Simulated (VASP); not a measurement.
The system is Si3As.

```
Si As
1.0
     3.28334    0.00000    0.00000
     0.00000    3.28334    0.00000
     0.00000    0.00000    6.34061
Si As
3 1
Cartesian
  1.6417 1.6417 1.4998
  1.6417 1.6417 4.8408
  0.0000 0.0000 3.1703
  0.0000 0.0000 0.0000
```

The cell was built from a structure type or drawn by symmetry, and may not be a known phase.

* Program: VASP 6.6.1
* Task: relaxation of cell and atoms
* Functional: PBE
* Potentials or basis: VASP PAW PBE potentials, release 64 (Si, As)
* Cutoff: 600 eV
* k mesh: 6 × 6 × 4
* Occupations: gaussian, width 0.1 eV
* Spin: no spin polarisation

At the start: pressure -4.5 GPa; volume 17.09 Å³/atom.

**Question.** Where does the relaxation end?

**Answer.** Over 12 steps the energy falls by 62.3 meV/atom and the volume is 15.95 Å³/atom (-6.7 %); space group P4/mmm (No. 123, to 0.1 Å) before and after.

The path:
| step | energy change (eV) | largest force (eV/Å) | pressure (GPa) | volume (Å³) |
| --- | --- | --- | --- | --- |
| 1 | 0.0000 | 0.3455 | -4.47 | 68.35 |
| 2 | -0.0951 | 0.4572 | -0.03 | 63.74 |
| 3 | -0.0970 | 0.5015 | 0.87 | 63.02 |
| 4 | -0.1239 | 0.4309 | 0.77 | 62.93 |
| 5 | -0.1867 | 0.4715 | 0.98 | 62.67 |
| 6 | -0.1866 | 0.5606 | 3.51 | 62.06 |
| 7 | -0.2015 | 0.4336 | 1.20 | 62.53 |
| 8 | -0.2335 | 0.1678 | 1.97 | 62.30 |
| 9 | -0.2234 | 0.0090 | -3.01 | 66.38 |
| 10 | -0.2474 | 0.0905 | -0.36 | 63.99 |
| 11 | -0.2474 | 0.0921 | -0.32 | 63.96 |
| 12 | -0.2490 | 0.0085 | -0.04 | 63.81 |

Final structure:
```
CELL_PARAMETERS angstrom
3.30017 0.00000 0.00000
0.00000 3.30017 0.00000
0.00000 0.00000 5.85863
ATOMIC_POSITIONS crystal
Si 0.50000 0.50000 0.28120
Si 0.50000 0.50000 0.71880
Si 0.00000 0.00000 0.50000
As 0.00000 0.00000 0.00000
```

Caveat: the highest band isn't always empty, so the run may have too few bands.

The PBE cell relaxation behind this (4 atoms in its input) took 5.6 min of wall time on one MPI rank of Intel Xeon 8259CL. Command: `mpirun -np 1 vasp_std > vasp.out`. The host was shared, so the time is rough.

A second look at the settings:

There is a warning in the output of the VASP run above:

```
Your highest band is occupied at some k-points! Unless you are
performing a calculation for an insulator or semiconductor, without
unoccupied bands, you have included TOO FEW BANDS!! Please increase
the parameter NBANDS in file INCAR to ensure that the highest band
is unoccupied at all k-points. It is always recommended to include
a few unoccupied bands to accelerate the convergence of
molecular-dynamics runs (even for insulators or semiconductors),
since the presence of unoccupied bands improves wavefunction
prediction and helps to suppress 'band-crossings'.
```

With 12 bands the highest one wasn't always empty. A run without an empty band can't tell whether further states should be occupied, and if they should, its results are off.

So the calculation was run again with this line in the INCAR, all else as before:

```
NBANDS = 18
```

The warning no longer appears.

|  | first run | second run |
| --- | --- | --- |
| relaxed volume per atom (Å³) | 15.95 | 15.95 |
| relaxed length of the first cell vector (Å) | 3.300 | 3.300 |
| relaxed length of the third cell vector (Å) | 5.859 | 5.859 |

Here the values hardly move, which could only be known by checking. The table's cell vectors are those of the input file, which needn't be the axes named or drawn above.

Both runs used VASP 6.6.1, the later one in a build with local bug fixes. The second took 129 s on one core of an Intel Xeon 6975P-C, on a shared host.
